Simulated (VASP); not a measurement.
# AlAs5 (P-62m) in VASP: further runs, part 2 of 2

VASP 6.6.1.

### Step 3. Single point, PBE

This run uses another cell than the first one, of 27.12 Å³/atom.

INCAR

```
PREC = Accurate ; ENCUT = 520
EDIFF = 1E-6 ; ISMEAR = 0
SIGMA = 0.1 ; LREAL = False
LASPH = True ; NELM = 60
ALGO = Normal ; ISIF = 2
LWAVE = False ; LCHARG = True
GGA = PE ; LELF = True
LVHAR = True ; NBANDS = 23
```

KPOINTS

```
regular mesh
0
Gamma
  3 3 4
```

POSCAR

```
AlAs5
1.0
    5.9341452200      0.0000000000      0.0000000000
   -2.9670726100      5.1391205100      0.0000000000
    0.0000000000      0.0000000000      5.3359787200
Al As
1 5
Direct
    0.0000000000      0.0000000000      0.5000000000
    0.0000000000      0.3345335700      0.0000000000
    0.6654664300      0.6654664300      0.0000000000
    0.3345335700      0.0000000000      0.0000000000
    0.6666666700      0.3333333300      0.5000000000
    0.3333333300      0.6666666700      0.5000000000
```

Potentials or basis: VASP PAW PBE potentials, release 64 (Al, As).

Command:

```sh
> cat potpaw_PBE.64/Al/POTCAR potpaw_PBE.64/As/POTCAR > POTCAR
> mpirun -np 1 vasp_std > vasp.out
```

OUTCAR:

```text
PREC = Accurate
   ENCUT = 520
   EDIFF = 1E-6
   ISMEAR = 0
   LREAL = False
   LASPH = True
   NELM = 60
   ISIF = 2
   GGA = PE

 ion  position               nearest neighbor table
   1  0.000  0.000  0.500-
   2  0.000  0.335  0.000-
   3  0.665  0.665  0.000-
   4  0.335  0.000  0.000-
   5  0.667  0.333  0.500-
   6  0.333  0.667  0.500-

  LATTYP: Found a hexagonal cell.
 ALAT       =     5.9341452200
 C/A-ratio  =     0.8991992144

  Lattice vectors:

 A1 = (   5.9341452200,   0.0000000000,   0.0000000000)
 A2 = (  -2.9670726100,   5.1391205100,   0.0000000000)
 A3 = (   0.0000000000,   0.0000000000,   5.3359787200)

Analysis of symmetry for initial positions (statically):
=====================================================================
 Subroutine PRICEL returns:
 Original cell was already a primitive cell.

 Routine SETGRP: Setting up the symmetry group for a
 hexagonal supercell.

 Subroutine GETGRP returns: Found 12 space group operations
 (whereof 12 operations were pure point group operations)
 out of a pool of 24 trial point group operations.

The static configuration has the point symmetry D_3h.

Analysis of symmetry for dynamics (positions and initial velocities):
=====================================================================
 Subroutine PRICEL returns:
 Original cell was already a primitive cell.

 Routine SETGRP: Setting up the symmetry group for a
 hexagonal supercell.

 Subroutine GETGRP returns: Found 12 space group operations
 (whereof 12 operations were pure point group operations)
[... 107 lines left out ...]
   EMIN   =  10.00;   EMAX   =-10.00  energy-range for DOS
   EFERMI =   0.00;   METHOD = LEGACY
   ISMEAR =     0;   SIGMA  =   0.10  broadening in eV -4-tet -1-fermi 0-gaus
   EFERMI_NEDOS =   21; number of points for ismear=-14 and -15
   IALGO  =     38    algorithm
   IMIX   =      4    mixing-type and parameters
     AMIX     =   0.40;   BMIX     =  1.00
     AMIX_MAG =   1.60;   BMIX_MAG =  1.00
  volume/ion in A,a.u.               =      27.12       183.02
  Fermi-wavevector in a.u.,A,eV,Ry     =   0.910557  1.720703 11.280782  0.829114
  Thomas-Fermi vector in A             =   2.034733
   LORBIT       =      0    0 simple, 1 ext, 2 COOP (PROOUT), +10 PAW based schemes
   GGA     = PE    functional components
   LHFCALC =     F    Hartree Fock is set to
   AEXX    =    0.0000 exact exchange contribution
   IVDW    =     0    specifies the selected vdW correction
   LEPSILON=     F    determine dielectric tensor
   LRPA    =     F    only Hartree local field effects (RPA)
 non-spin polarized calculation
 Gauss-broadening in eV      SIGMA  =   0.10
  energy-cutoff  :      520.00
  volume of cell :      162.73
 maximum number of plane-waves:      4424
 NGX is ok and might be reduce to    48
   NGX = 23   NGY = 23   NGZ = 19

 number of electron      28.0000004 magnetization

 Free energy of the ion-electron system (eV)
  ---------------------------------------------------
  ext. energy  EPLUGINS =         0.00000000
  ---------------------------------------------------
  free energy    TOTEN  =       -21.93502990 eV

  energy without entropy =      -21.90616467  energy(sigma->0) =      -21.92059729

 E-fermi :   3.0901     XC(G=0):  -9.1390

 val. band max:        3.0611801288   @ k =   0.0000   0.0000   0.5000
 cond. band min:       3.1176051416   @ k =   0.3333  -0.0000   0.5000
 fundamental gap:      0.0564250127
 Fermi energy:         3.0900978304

 k-point     1 :       0.0000    0.0000    0.0000
  band No.  band energies     occupation
      1      -9.1237      2.00000
      2      -6.5159      2.00000
      3      -6.3519      2.00000
      4      -6.3519      2.00000
      5      -6.2460      2.00000
      6      -1.0799      2.00000
[... 223 lines left out ...]
     22       6.8148      0.00000
     23       7.0329      0.00000

------------------------ aborting loop because EDIFF is reached ----------------------------------------

  FORCE on cell =-STRESS in cart. coord.  units (eV):
  Direction    XX          YY          ZZ          XY          YZ          ZX
  --------------------------------------------------------------------------------------
  -------------------------------------------------------------------------------------
  Total      -12.9015801    -12.9015801    -13.4514043      0.0000000      0.0000000      0.0000000
  in kB     -127.0259425   -127.0259425   -132.4393824      0.0000000      0.0000000      0.0000000
  external PRESSURE =    -128.8304225 kB  Pullay stress =       0.0000000 kB

 VOLUME and BASIS-vectors are now :
 -----------------------------------------------------------------------------
  energy-cutoff  :      520.00
  volume of cell :      162.73
      direct lattice vectors                 reciprocal lattice vectors
     5.934145220  0.000000000  0.000000000     0.168516267  0.097292912  0.000000000
    -2.967072610  5.139120510  0.000000000     0.000000000  0.194585824  0.000000000
     0.000000000  0.000000000  5.335978720     0.000000000  0.000000000  0.187407044

 POSITION                                       TOTAL-FORCE (eV/Angst)
 -----------------------------------------------------------------------------------
      0.00000      0.00000      2.66799        -0.000000     -0.000000     -0.000000
     -0.99259      1.71921      0.00000         0.129426     -0.224172     -0.000000
      1.97449      3.41991      0.00000         0.129426      0.224172      0.000000
      1.98517      0.00000      0.00000        -0.258852      0.000000     -0.000000
      2.96707      1.71304      2.66799        -0.000000     -0.000000     -0.000000
     -0.00000      3.42608      2.66799        -0.000000      0.000000     -0.000000
 -----------------------------------------------------------------------------------
    total drift:                               -0.000000     -0.000000     -0.000000

  FREE ENERGIE OF THE ION-ELECTRON SYSTEM (eV)
  ---------------------------------------------------
  free  energy   TOTEN  =       -21.9350299023 eV

  energy  without entropy=      -21.9061646703  energy(sigma->0) =      -21.92059729
```

stdout:

```text
POSCAR found type information on POSCAR AlAs
 POSCAR found :  2 types and       6 ions
 scaLAPACK will be used
 LDA part: xc-table for (Slater+PW92), standard interpolation
 POSCAR, INCAR and KPOINTS ok, starting setup
 FFT: planning ... GRIDC
 FFT: planning ... GRID_SOFT
 FFT: planning ... GRID
 WAVECAR not read
 entering main loop
```

Wall time 34 s (1 thread of Intel Xeon Platinum 8488C (Sapphire Rapids), shared host); peak memory 0.27 GiB.

Results:

- Free energy: -21.9350 eV
- Pressure: -12.9 GPa
- Largest force: 0.259 eV/Å
- Band gap on the k mesh: zero (bands 14 and 15 overlap by 1.82 eV)

Forces on the atoms (eV/Å):
```
Al   0.000  0.000  0.000
As   0.129 -0.224  0.000
As   0.129  0.224  0.000
As  -0.259  0.000  0.000
As   0.000  0.000  0.000
As   0.000  0.000  0.000
```

Stress tensor (GPa, compression positive):
```
-12.70   0.00   0.00
  0.00 -12.70   0.00
  0.00   0.00 -13.24
```

Caveat: the k points lie up to 0.41 Å⁻¹ apart, too coarse for converged energies and pressures of a metal.

### Step 4. Single point, PBE

This run uses another cell than the first one, of 19.75 Å³/atom.

INCAR

```
ALGO = Normal
EDIFF = 1E-6
ENCUT = 520
GGA = PE
ISIF = 2
ISMEAR = 0
LASPH = T
LCHARG = T
LELF = T
LREAL = F
LVHAR = T
LWAVE = F
NBANDS = 23
NELM = 60
PREC = Accurate
SIGMA = 0.1
```

KPOINTS

```
k-points
0
Gamma
  6 6 4
```

POSCAR

```
AlAs5
1.0
    5.1749316219      0.0000000000      0.0000000000
   -2.5874658110      4.4816222474      0.0000000000
    0.0000000000      0.0000000000      5.1103309591
Al As
1 5
Direct
    0.0000000000      0.0000000000      0.5000000000
    0.0000000000      0.2850243988      0.0000000000
    0.7149756012      0.7149756012      0.0000000000
    0.2850243988      0.0000000000      0.0000000000
    0.6666666667      0.3333333333      0.5000000000
    0.3333333333      0.6666666667      0.5000000000
```

Command:

```sh
> cat potpaw_PBE.64/Al/POTCAR potpaw_PBE.64/As/POTCAR > POTCAR
> mpirun -np 1 vasp_std > vasp.out
```

It took 39 s on 1 thread of Intel Xeon Platinum 8488C (Sapphire Rapids), shared host; peak memory 0.24 GiB.

The run converged. Its results:

```yaml
Free_energy: -25.0575 eV
Pressure: 0.1 GPa
Largest_force: 0.045 eV/Å
Band_gap_on_the_k_mesh: zero (bands 14 and 15 overlap by 2.73 eV)
```

Forces in eV/Å, atoms in the order of the input:
```
Al   0.000  0.000  0.000
As  -0.022  0.039  0.000
As  -0.022 -0.039  0.000
As   0.045  0.000  0.000
As   0.000  0.000  0.000
As   0.000  0.000  0.000
```

Levels at points of the mesh, in eV from the Fermi level:
```
           k point  band 12  band 13  band 14  band 15  band 16  band 17
(0.00, 0.00, 0.00)    -1.27    -0.81    -0.81    -0.78    -0.50    -0.50
(0.50, 0.00, 0.00)    -1.69    -1.19    -0.35     0.16     1.06     1.26
(0.00, 0.00, 0.50)    -2.95    -2.70    -2.70    -0.48     0.40     3.24
(0.50, 0.00, 0.50)    -0.52    -0.27     0.91     1.01     1.08     1.87
```

### Step 5. Relaxation of cell and atoms, PBE

This run uses another cell than the first one, of 27.12 Å³/atom.

INCAR

```
ALGO = Normal ; EDIFF = 1E-7
EDIFFG = -0.04 ; ENCUT = 600
GGA = PE ; IBRION = 2
ISIF = 3 ; ISMEAR = 0
LASPH = T ; LCHARG = F
LREAL = F ; LWAVE = F
NELM = 80 ; NSW = 90
PREC = Accurate ; SIGMA = 0.1
```

KPOINTS

```
k-points
0
Gamma
  3 3 4
```

POSCAR

```
AlAs5
1.0
    5.9341452200      0.0000000000      0.0000000000
   -2.9670726100      5.1391205100      0.0000000000
    0.0000000000      0.0000000000      5.3359787200
Al As
1 5
Direct
    0.0000000000      0.0000000000      0.5000000000
    0.0000000000      0.3345335700      0.0000000000
    0.6654664300      0.6654664300      0.0000000000
    0.3345335700      0.0000000000      0.0000000000
    0.6666666700      0.3333333300      0.5000000000
    0.3333333300      0.6666666700      0.5000000000
```

Command:

```sh
> cat potpaw_PBE.64/Al/POTCAR potpaw_PBE.64/As/POTCAR > POTCAR
> mpirun -np 1 vasp_std > vasp.out
```

Run time: 6.1 min. Hardware: 1 thread of Intel Xeon Platinum 8488C (Sapphire Rapids), shared host; peak memory 0.35 GiB.

Results (log left out):

```
Free energy                           : -25.1676 eV
Relaxed volume                        : 19.62 Å³/atom
Relaxed cell                          : a = 5.099 Å, b = 5.099 Å, c = 5.227 Å, α = 90.00°, β = 90.00°, γ = 120.00°
Space group after relaxing (to 0.1 Å) : P-62m (No. 189)
Energy gained by relaxing             : 538.8 meV/atom
Ionic steps                           : 16
Pressure after relaxing               : -0.1 GPa
Largest force after relaxing          : 0.030 eV/Å
```

Forces in eV/Å, atoms in the order of the input:
```
Al   0.000  0.000  0.000
As  -0.015  0.026  0.000
As  -0.015 -0.026  0.000
As   0.030  0.000  0.000
As   0.000  0.000  0.000
As   0.000  0.000  0.000
```

Stress tensor (GPa, compression positive):
```
-0.24  0.00  0.00
 0.00 -0.24  0.00
 0.00  0.00  0.05
```

The path:
| step | energy change (eV) | largest force (eV/Å) | pressure (GPa) | volume (Å³) |
| --- | --- | --- | --- | --- |
| 1 | 0.0000 | 0.2588 | -12.88 | 162.73 |
| 2 | -2.7939 | 0.5000 | -2.49 | 116.58 |
| 3 | -2.8270 | 0.4897 | -0.16 | 112.83 |
| 4 | -2.8266 | 0.4873 | 0.43 | 111.95 |
| 5 | -2.8779 | 0.5916 | 0.62 | 111.64 |
| 6 | -2.9997 | 0.4775 | 1.83 | 110.64 |
| 7 | -3.0052 | 0.9931 | 7.27 | 108.36 |
| 8 | -3.0433 | 0.4109 | 2.73 | 110.11 |
| 9 | -3.0965 | 0.0576 | 4.18 | 109.26 |
| 10 | -3.1261 | 0.0223 | 3.85 | 110.16 |
| 11 | -3.1723 | 0.4755 | 3.37 | 112.84 |
| 12 | -3.2030 | 0.3148 | 2.18 | 114.34 |
| 13 | -3.2265 | 0.0272 | -0.46 | 117.99 |
| 14 | -3.2273 | 0.0227 | -0.06 | 117.42 |
| 15 | -3.2293 | 0.0260 | -0.08 | 117.49 |
| 16 | -3.2326 | 0.0298 | -0.14 | 117.71 |

Final structure:
```
Al As
1.0
     5.09918    0.00000    0.00000
    -2.54959    4.41602    0.00000
     0.00000    0.00000    5.22750
Al As
1 5
Direct
  0.00000 0.00000 0.50000
  0.00000 0.29023 0.00000
  0.70977 0.70977 0.00000
  0.29023 0.00000 0.00000
  0.66667 0.33333 0.50000
  0.33333 0.66667 0.50000
```

Levels at points of the mesh, in eV from the Fermi level:
| k point | band 10 | band 11 | band 12 | band 13 | band 14 | band 15 | band 16 | band 17 | band 18 |
| --- | --- | --- | --- | --- | --- | --- | --- | --- | --- |
| (0.00, 0.00, 0.00) | -2.18 | -2.18 | -1.35 | -1.32 | -1.09 | -1.09 | -0.53 | -0.53 | -0.16 |
| (0.00, 0.00, 0.50) | -3.79 | -3.79 | -3.18 | -2.76 | -2.76 | -1.07 | -0.14 | 2.89 | 2.89 |

Caveat: the k points lie up to 0.47 Å⁻¹ apart in the final cell; the volume moved by over 15 % at a fixed basis, so the end points are rough; the highest band isn't always empty, so the run may have too few bands.

### Step 6. The runs side by side

```csv
task,cell,k mesh,cutoff (eV),gap on the mesh (eV),pressure (GPa),largest force (eV/Å)
single point,"a = 5.269, b = 5.269, c = 4.809 Å, angles 90.0, 90.0, 120.0°, 6 atoms, atomic positions A",3 × 3 × 4,520,none,0.1,0.05
single point,"a = 5.934, b = 5.934, c = 5.336 Å, angles 90.0, 90.0, 120.0°, 6 atoms, atomic positions B",3 × 3 × 4,520,none,-12.9,0.26
single point,"a = 5.175, b = 5.175, c = 5.110 Å, angles 90.0, 90.0, 120.0°, 6 atoms, atomic positions A",6 × 6 × 4,520,none,0.1,0.04
relaxation of cell and atoms,"relaxed from a = 5.934, b = 5.934, c = 5.336 Å, angles 90.0, 90.0, 120.0°, 6 atoms, atomic positions B",3 × 3 × 4,600,-,-0.1,0.03
```

Alike in all rows: level PBE; potentials or basis VASP PAW PBE potentials, release 64 (Al, As); no spin polarisation; smearing gaussian 0.1 eV.

Caveats: some runs use coarse meshes; the volume moved by over 15 % at a fixed basis, so the end points are rough (at least some runs); the highest band isn't always empty, so the run may have too few bands (at least some runs).

Total energies depend on the potentials used, so only differences within one code and one set of settings carry meaning.

The «fundamental gap» in VASP's log is the distance between the sampled levels on either side of the Fermi energy, which even a metal has on a finite mesh.

Refining the calculation:

There is a warning in the output of one of the VASP runs behind these results (AlAs5, PBE, 3×3×4 mesh):

```
Your highest band is occupied at some k-points! Unless you are
performing a calculation for an insulator or semiconductor, without
unoccupied bands, you have included TOO FEW BANDS!! Please increase
the parameter NBANDS in file INCAR to ensure that the highest band
is unoccupied at all k-points. It is always recommended to include
a few unoccupied bands to accelerate the convergence of
molecular-dynamics runs (even for insulators or semiconductors),
since the presence of unoccupied bands improves wavefunction
prediction and helps to suppress 'band-crossings'.
```

With 18 bands the highest one wasn't always empty. A run without an empty band can't tell whether further states should be occupied, and if they should, its results are off.

The run was repeated with this line in the INCAR, all else as before:

```
NBANDS = 26
```

The warning no longer appears.

|  | first run | second run |
| --- | --- | --- |
| energy per atom, σ → 0 (eV) | -4.1930 | -4.1930 |
| relaxed volume per atom (Å³) | 19.62 | 19.62 |
| relaxed length of the first cell vector (Å) | 5.099 | 5.100 |
| relaxed length of the third cell vector (Å) | 5.227 | 5.227 |

Here the values hardly move, which could only be known by checking.

Both runs used VASP 6.6.1, the later one in a build with local bug fixes. The second took 5.7 min on one core of an Intel Xeon 6975P-C, on a shared host.
